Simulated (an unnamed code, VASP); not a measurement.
## NiS: VASP beside the unnamed code

Aim: how closely do two programs agree when they are given the same cell, functional and k mesh? The cell is taken from a series of VASP runs on this material, whose earlier steps may have relaxed, scaled or displaced it; both programs get it as it stands. Valence electrons are named where the data sets of a main pair hold unlike numbers.

Program: the unnamed code. Level of theory: plane waves, with VASP 6.6.1 beside it; r2SCAN. Results are calculated unless marked as measured.

## Step 1: The starting structure

The structure is hexagonal, space group P6_3/mmc (No. 194). The conventional cell has a = 3.474 Å, b = 3.474 Å, c = 5.404 Å, α = 90.00°, β = 90.00°, γ = 120.00°. Nearest to Ni lie 6 S at 2.42 Å and 2 Ni at 2.70 Å. Nearest to S lie 6 Ni at 2.42 Å. Farther neighbours and most contacts between anions are not listed.

## Step 2: VASP: relaxation of cell and atoms, r2SCAN

The relaxed volume is the usual yardstick between codes: in a stiff, nearly cubic crystal its relative difference is about their pressure difference at one cell divided by the bulk modulus.

Lines of VASP's logs that name or quote its potential files are left out.

Contents of INCAR:

```
SYSTEM = NiS
PREC = Accurate
ENCUT = 450
EDIFF = 1E-06
NELM = 100
ISMEAR = 1
SIGMA = 0.15
LREAL = .FALSE.
ALGO = Normal
METAGGA = R2SCAN
LASPH = .TRUE.
NBANDS = 24
ISPIN = 2
MAGMOM = 1 -1 0 0
LMAXMIX = 4
LORBIT = 11
LWAVE = .FALSE.
LCHARG = .FALSE.
KPAR = 4
IBRION = 2
NSW = 50
ISIF = 3
EDIFFG = -0.004
```

Contents of POSCAR:

```
NiS
1.0
    3.4735566703      0.0000000000      0.0000000000
   -1.7367783352      3.0081883180      0.0000000000
    0.0000000000      0.0000000000      5.4043876045
Ni S
2 2
Direct
    0.0000000000      0.0000000000      0.5000000000
    0.0000000000      0.0000000000      0.0000000000
    0.6666666667      0.3333333333      0.7500000000
    0.3333333333      0.6666666667      0.2500000000
```

Contents of KPOINTS:

```
Automatic mesh
0
Gamma
12 12 8
0 0 0
```

The projector-augmented-wave data sets are Ni and S (PBE family, release 64).

The run is started by

```sh
mpirun -np 4 vasp_std
```

Some long numbers in the logs are rounded to 6 decimals here.

What it wrote:

```text
[banner, memory and clock lines left out]
running    4 mpi-ranks, on    1 nodes
 distrk:  each k-point on    1 cores,    4 groups
 distr:  one band on    1 cores,    1 groups

 POSCAR found type information on POSCAR NiS
 POSCAR found :  2 types and       4 ions
|                                                                             |
|               ----> ADVICE to this user running VASP <----                  |
|                                                                             |
|     You enforced a specific xc type in the INCAR file but a different       |
|     [... a line on the potential file left out ...]
|     I HOPE YOU KNOW WHAT YOU ARE DOING!                                     |
|                                                                             |

 LDA part: xc-table for (None), standard interpolation
 POSCAR, INCAR and KPOINTS ok, starting setup
 FFT: planning ... GRIDC
 FFT: planning ... GRID_SOFT
 FFT: planning ... GRID
 WAVECAR not read
 entering main loop
       N       E                     dE             d eps       ncg     rms          rms(c)
DAV:   1     0.176017372394E+03    0.17602E+03   -0.13236E+04  9176   0.140E+03
DAV:   2    -0.316883036608E+02   -0.20771E+03   -0.19386E+03  9664   0.303E+02
DAV:   3    -0.481515137312E+02   -0.16463E+02   -0.15830E+02 11440   0.972E+01
DAV:   4    -0.486295915577E+02   -0.47808E+00   -0.47711E+00 10688   0.167E+01
DAV:   5    -0.486483824182E+02   -0.18791E-01   -0.18787E-01 12944   0.331E+00    0.198E+01
DAV:   6    -0.453817343101E+02    0.32666E+01   -0.37089E+01  9632   0.115E+02    0.260E+01
DAV:   7    -0.413445487505E+02    0.40372E+01   -0.91843E+00 10664   0.788E+01    0.869E+00
DAV:   8    -0.419436363973E+02   -0.59909E+00   -0.16753E+00 12904   0.187E+01    0.584E+00
DAV:   9    -0.419014884624E+02    0.42148E-01   -0.17281E-01 13248   0.115E+01    0.288E+00
DAV:  10    -0.418463225698E+02    0.55166E-01   -0.15525E-01 13912   0.714E+00    0.122E+00
DAV:  11    -0.418502386911E+02   -0.39161E-02   -0.57176E-02 14256   0.232E+00    0.640E-01
DAV:  12    -0.418512400927E+02   -0.10014E-02   -0.25809E-03 12096   0.678E-01    0.443E-01
DAV:  13    -0.418519057562E+02   -0.66566E-03   -0.12066E-03 14088   0.723E-01    0.150E-01
DAV:  14    -0.418519343923E+02   -0.28636E-04   -0.23579E-04 11736   0.245E-01    0.730E-02
DAV:  15    -0.418519430627E+02   -0.86704E-05   -0.51857E-05 13856   0.833E-02    0.306E-02
DAV:  16    -0.418519575547E+02   -0.14492E-04   -0.60351E-06 11456   0.676E-02    0.132E-02
DAV:  17    -0.418519665881E+02   -0.90334E-05   -0.39650E-06 10944   0.378E-02    0.753E-03
DAV:  18    -0.418519668860E+02   -0.29785E-06   -0.13110E-06  6120   0.111E-02
   1 F= -.41851967E+02 E0= -.41852459E+02  d E =-.418520E+02  mag=    -0.0000
 curvature:   0.00 expect dE= 0.000E+00 dE for cont linesearch  0.000E+00
 trial: gam= 0.00000 g(F)=  0.660E-48 g(S)=  0.536E-02 ort = 0.000E+00 (trialstep = 0.100E+01)
 search vector abs. value=  0.536E-02
 bond charge predicted
       N       E                     dE             d eps       ncg     rms          rms(c)
DAV:   1    -0.419164722547E+02   -0.64506E-01   -0.82559E-01  9200   0.144E+01    0.222E+00
DAV:   2    -0.418814000944E+02    0.35072E-01   -0.37408E-01  9704   0.153E+01    0.215E+00
DAV:   3    -0.418558836129E+02    0.25516E-01   -0.65161E-02 10640   0.766E+00    0.583E-01
DAV:   4    -0.418543908731E+02    0.14927E-02   -0.11906E-02 12768   0.151E+00    0.374E-01
DAV:   5    -0.418537614469E+02    0.62943E-03   -0.34022E-03 11712   0.825E-01    0.274E-01
DAV:   6    -0.418536551950E+02    0.10625E-03   -0.15334E-04 13792   0.223E-01    0.185E-01
DAV:   7    -0.418535740087E+02    0.81186E-04   -0.12924E-04 14152   0.128E-01    0.472E-02
DAV:   8    -0.418535971900E+02   -0.23181E-04   -0.24780E-05 13320   0.778E-02    0.317E-02
DAV:   9    -0.418535889952E+02    0.81948E-05   -0.70934E-06 10048   0.240E-02    0.121E-02
DAV:  10    -0.418535865782E+02    0.24170E-05   -0.22755E-06  7664   0.212E-02    0.477E-03
DAV:  11    -0.418535854581E+02    0.11201E-05   -0.70946E-07  5296   0.818E-03    0.206E-03
DAV:  12    -0.418535857413E+02   -0.28317E-06   -0.14069E-07  5128   0.445E-03
   2 F= -.41853586E+02 E0= -.41854048E+02  d E =-.161886E-02  mag=     0.0000
 trial-energy change:   -0.001619  1 .order   -0.001596   -0.005358    0.002165
 step:   0.7158(harm=  0.7122)  dis= 0.00000  next Energy=   -41.853893 (dE=-0.193E-02)
 bond charge predicted
       N       E                     dE             d eps       ncg     rms          rms(c)
DAV:   1    -0.418590004067E+02   -0.54149E-02   -0.67194E-02  9216   0.411E+00    0.640E-01
DAV:   2    -0.418562040134E+02    0.27964E-02   -0.31452E-02  9800   0.456E+00    0.627E-01
DAV:   3    -0.418541261326E+02    0.20779E-02   -0.54733E-03 10664   0.217E+00    0.170E-01
DAV:   4    -0.418540033732E+02    0.12276E-03   -0.95103E-04 12824   0.461E-01    0.102E-01
DAV:   5    -0.418539373295E+02    0.66044E-04   -0.30272E-04 11480   0.214E-01    0.753E-02
DAV:   6    -0.418539184317E+02    0.18898E-04   -0.13371E-05 13400   0.785E-02    0.482E-02
DAV:   7    -0.418539104775E+02    0.79543E-05   -0.11747E-05 14144   0.360E-02    0.124E-02
DAV:   8    -0.418539049682E+02    0.55093E-05   -0.12111E-06  5144   0.157E-02    0.945E-03
DAV:   9    -0.418539062569E+02   -0.12886E-05   -0.61860E-07  5192   0.126E-02    0.362E-03
DAV:  10    -0.418539068673E+02   -0.61042E-06   -0.46356E-07  4936   0.579E-03
   3 F= -.41853907E+02 E0= -.41854378E+02  d E =-.193998E-02  mag=     0.0000
 curvature:  -0.36 expect dE=-0.250E-05 dE for cont linesearch -0.246E-05
 trial: gam=-0.03461 g(F)=  0.273E-47 g(S)=  0.702E-05 ort = 0.192E-03 (trialstep = 0.943E+00)
 search vector abs. value=  0.113E-06
 reached required accuracy - stopping structural energy minimisation
```

OUTCAR, selected parts (step 2):

```text
ion  position               nearest neighbor table
   1  0.000  0.000  0.500-   3 2.42   4 2.42   3 2.42   4 2.42   3 2.42   4 2.42   2 2.70   2 2.70

  LATTYP: Found a hexagonal cell.
 ALAT       =     3.4735566703
 C/A-ratio  =     1.5558656782

 Subroutine GETGRP returns: Found 24 space group operations
 (whereof 12 operations were pure point group operations)

The static configuration has the point symmetry D_3d.
 The point group associated with its full space group is D_6h.

 Found     95 irreducible k-points:

   k-points           NKPTS =     95   k-points in BZ     NKDIM =     95   number of bands    NBANDS=     24

   dimension x,y,z NGX =    24 NGY =   24 NGZ =   40
   dimension x,y,z NGXF=    48 NGYF=   48 NGZF=   80

   ENCUT  =  450.0 eV  33.07 Ry    5.75 a.u.   6.01  6.01  9.35*2*pi/ulx,y,z

   NELECT =      32.0000    total number of electrons

 k-points in reciprocal lattice and weights: Automatic mesh
   0.00000000  0.00000000  0.00000000       0.001
   0.08333333  0.00000000  0.00000000       0.005
   0.16666667  0.00000000  0.00000000       0.005
   0.25000000  0.00000000  0.00000000       0.005
   0.33333333  0.00000000  0.00000000       0.005
   0.41666667 -0.00000000  0.00000000       0.005
   0.50000000  0.00000000  0.00000000       0.003
   0.08333333  0.08333333  0.00000000       0.005
   0.16666667  0.08333333  0.00000000       0.010
[...]
0.33333333  0.25000000  0.50000000       0.010
   0.33333333  0.33333333  0.50000000       0.002

 average (electrostatic) potential at core
       1 -89.2386       2 -89.2386       3 -86.8617       4 -86.8617

 E-fermi :   7.8529

 spin component 1
 k-point     1 :       0.0000    0.0000    0.0000
  band No.  band energies     occupation
    ...
     12       6.2583      1.00000
     13       6.5808      1.00000
     14       6.5808      1.00000
     15       6.8207      1.00000
     16       7.2443      1.00000
     17       9.7351     -0.00000
     18       9.7351     -0.00000
     19      12.2498      0.00000
     20      12.7923      0.00000
     21      15.3197      0.00000
    ...

 k-point     2 :       0.0833    0.0000    0.0000
  band No.  band energies     occupation
    ...
     12       6.2105      1.00000
     13       6.3339      1.00000
     14       6.5917      1.00000
     15       6.8151      1.00000
     16       7.4319      1.00026
     17       9.4542     -0.00000
     18       9.6994     -0.00000
     19      12.7677      0.00000
     20      13.2340      0.00000
     21      15.1654      0.00000
    ...

 k-point     3 :       0.1667    0.0000    0.0000
  band No.  band energies     occupation
    ...
     12       6.1272      1.00000
     13       6.1363      1.00000
     14       6.5449      1.00000
     15       6.7752      1.00000
     16       7.5917      1.01680
     17       9.1381     -0.00000
     18       9.6618     -0.00000
     19      13.4372      0.00000
     20      14.1063      0.00000
     21      15.3524      0.00000
    ...

 k-point     4 :       0.2500    0.0000    0.0000
  band No.  band energies     occupation
    ...
     12       6.0005      1.00000
     13       6.0448      1.00000
     14       6.4219      1.00000
     15       6.6835      1.00000
     16       7.3861      1.00005
     17       9.1668     -0.00000
     18       9.6972     -0.00000
     19      13.3330      0.00000
     20      14.3238      0.00000
     21      14.4660      0.00000
    ...

 k-point     5 :       0.3333    0.0000    0.0000
  band No.  band energies     occupation
    ...
     12       5.8074      1.00000
     13       5.9706      1.00000
     14       6.3286      1.00000
     15       6.5128      1.00000
     16       7.1245      1.00000
     17       9.1935     -0.00000
     18       9.7813     -0.00000
     19      13.0737      0.00000
     20      13.4927      0.00000
     21      13.9511      0.00000
    ...

 k-point     6 :       0.4167   -0.0000    0.0000
  band No.  band energies     occupation
    ...
     12       5.5807      1.00000
     13       5.9363      1.00000
     14       6.3068      1.00000
     15       6.3213      1.00000
     16       7.0030      1.00000
     17       9.0730     -0.00000
     18       9.8568     -0.00000
     19      12.9532      0.00000
     20      13.2316      0.00000
     21      13.4019      0.00000
    ...

  Total       -0.0154058     -0.0154058     -0.0103428      0.0000000      0.0000000      0.0000000
  in kB       -0.4414667     -0.4414667     -0.2963831      0.0000000      0.0000000      0.0000000
  external PRESSURE =      -0.3931055 kB  Pullay stress =       0.0000000 kB

  energy-cutoff  :      450.00
  volume of cell :       55.91
      direct lattice vectors                 reciprocal lattice vectors
     3.461621749  0.000000000  0.000000000     0.288881938  0.166786065  0.000000000
    -1.730810875  2.997852373 -0.000000000    -0.000000000  0.333572129 -0.000000000
    -0.000000000  0.000000000  5.387728375    -0.000000000  0.000000000  0.185606981

 POSITION                                       TOTAL-FORCE (eV/Angst)
 -----------------------------------------------------------------------------------
     -0.00000      0.00000      2.69386         0.000000     -0.000000      0.000000
      0.00000      0.00000      0.00000         0.000000     -0.000000      0.000000
      1.73081      0.99928      4.04080        -0.000000     -0.000000      0.000000
     -0.00000      1.99857      1.34693         0.000000      0.000000     -0.000000
 -----------------------------------------------------------------------------------
    total drift:                               -0.000000      0.000000      0.000000

  FREE ENERGIE OF THE ION-ELECTRON SYSTEM (eV)
  ---------------------------------------------------
  free  energy   TOTEN  =       -41.8539068673 eV

  energy  without entropy=      -41.8553214454  energy(sigma->0) =      -41.85437839

 reached required accuracy - stopping structural energy minimisation

 total charge
# of ion       s       p       d       tot
------------------------------------------
    1        0.373   0.444   8.291   9.108
    2        0.373   0.444   8.291   9.108
    3        1.325   2.405   0.000   3.730
    4        1.325   2.405   0.000   3.730
--------------------------------------------------
tot          3.395   5.698  16.583  25.676

 magnetization (x)
# of ion       s       p       d       tot
------------------------------------------
    1       -0.010  -0.022   1.179   1.147
    2        0.010   0.022  -1.179  -1.147
    3        0.000   0.000   0.000   0.000
    4        0.000   0.000   0.000   0.000
--------------------------------------------------
tot          0.000   0.000   0.000   0.000

[... 1 further part left out ...]
```

CONTCAR:

```
NiS
   1.00000000000000
     3.4616217491509396    0.0000000000001984    0.0000000000000000
    -1.7308108746251263    2.9978523730922868   -0.0000000000000000
    -0.0000000000000000    0.0000000000000000    5.3877283746161710
  Ni              S
     2     2
Direct
     0.0000000000000000    0.0000000000000000    0.5000000000000000
     0.0000000000000000    0.0000000000000000    0.0000000000000000
     0.6666666667000030    0.3333333332999970    0.7500000000000000
     0.3333333332999970    0.6666666667000030    0.2500000000000000
```

The magnetic state follows from one typed start and may not be the lowest. The PAW data sets were made with PBE, which is usual practice but a small mismatch for other functionals. The run keeps the 24 symmetry operations of its start, so it cannot find a distortion of lower symmetry.

## Rerun: a metal's smearing on a cell with a gap

The input of VASP's cell relaxation in step 2 has Methfessel-Paxton smearing (ISMEAR = 1) with a width of 0.15 eV, which is meant for metals. Its occupations overshoot, going below zero and above one, so in a cell with a gap it can move charge between the band edges and put the Fermi level inside a band. That happened here, so the run was taken for a metal, although its levels hold a gap.

The rerun has a narrow Gaussian smearing. Changes to INCAR:

```diff
-ISMEAR = 1
+ISMEAR = 0
-SIGMA = 0.15
+SIGMA = 0.01
```

Started by `mpirun -np 4 vasp_std`, it ends with:

```text
DAV:   4    -0.418541543859E+02    0.22730E-05   -0.66566E-06 12128   0.380E-02    0.869E-03
DAV:   5    -0.418541554585E+02   -0.10727E-05   -0.18160E-06  5264   0.192E-02    0.573E-03
DAV:   6    -0.418541563970E+02   -0.93849E-06   -0.22293E-07  4944   0.563E-03
   4 F= -.41854156E+02 E0= -.41854156E+02  d E =-.191238E-02  mag=    -0.0000
 curvature:  -0.32 expect dE=-0.326E-06 dE for cont linesearch -0.143E-06
 trial: gam= 0.00000 g(F)=  0.788E-48 g(S)=  0.101E-05 ort =-0.485E-04 (trialstep = 0.948E+00)
 search vector abs. value=  0.101E-05
 reached required accuracy - stopping structural energy minimisation
```

Before and after:

| run | ISMEAR | SIGMA (eV) | energy (eV) | gap (eV) | volume (Å³/atom) | largest atomic moment (μB) |
| --- | --- | --- | --- | --- | --- | --- |
| first run | 1 | 0.15 | -41.8544 | 0.000 | 13.978 | 1.147 |
| test | 0 | 0.02 | -41.8542 | 0.586 | 13.974 | 1.147 |
| rerun | 0 | 0.01 | -41.8542 | 0.586 | 13.974 | 1.147 |

The last step of the series changes these results by at most 0.0001 eV, 0.001 Å³/atom and 0.001 μB, which is about how well the rerun is converged in this setting. The first run was on 4 MPI ranks of AMD EPYC 7R43 (Zen 3), shared host. The new runs used another build of VASP 6.6.1, on 4 MPI ranks of AMD EPYC (Zen 4) in a virtual machine, shared host.

So the cell isn't a metal: with the narrow smearing the Fermi level lies in a gap of 0.586 eV. These values supersede the first ones. Other numbers and conclusions above still rest on the first settings, and may be off too.

[end of part 1 of 2]

[Lines on the potential files, build, host, timing and source positions are cut from VASP's logs without a mark.]

[Logs are printed without paths, hosts, clocks, repeated set-up lines and the standing remarks that a program may print on its own settings, such as how far it seeks lower states.]

[Hosts, paths, dates, database ids (printed as entryN), source tags and the programs' standing remarks are cut or masked in the printed files.]

[VASP runs that did not converge can be left out without a line of their own.]
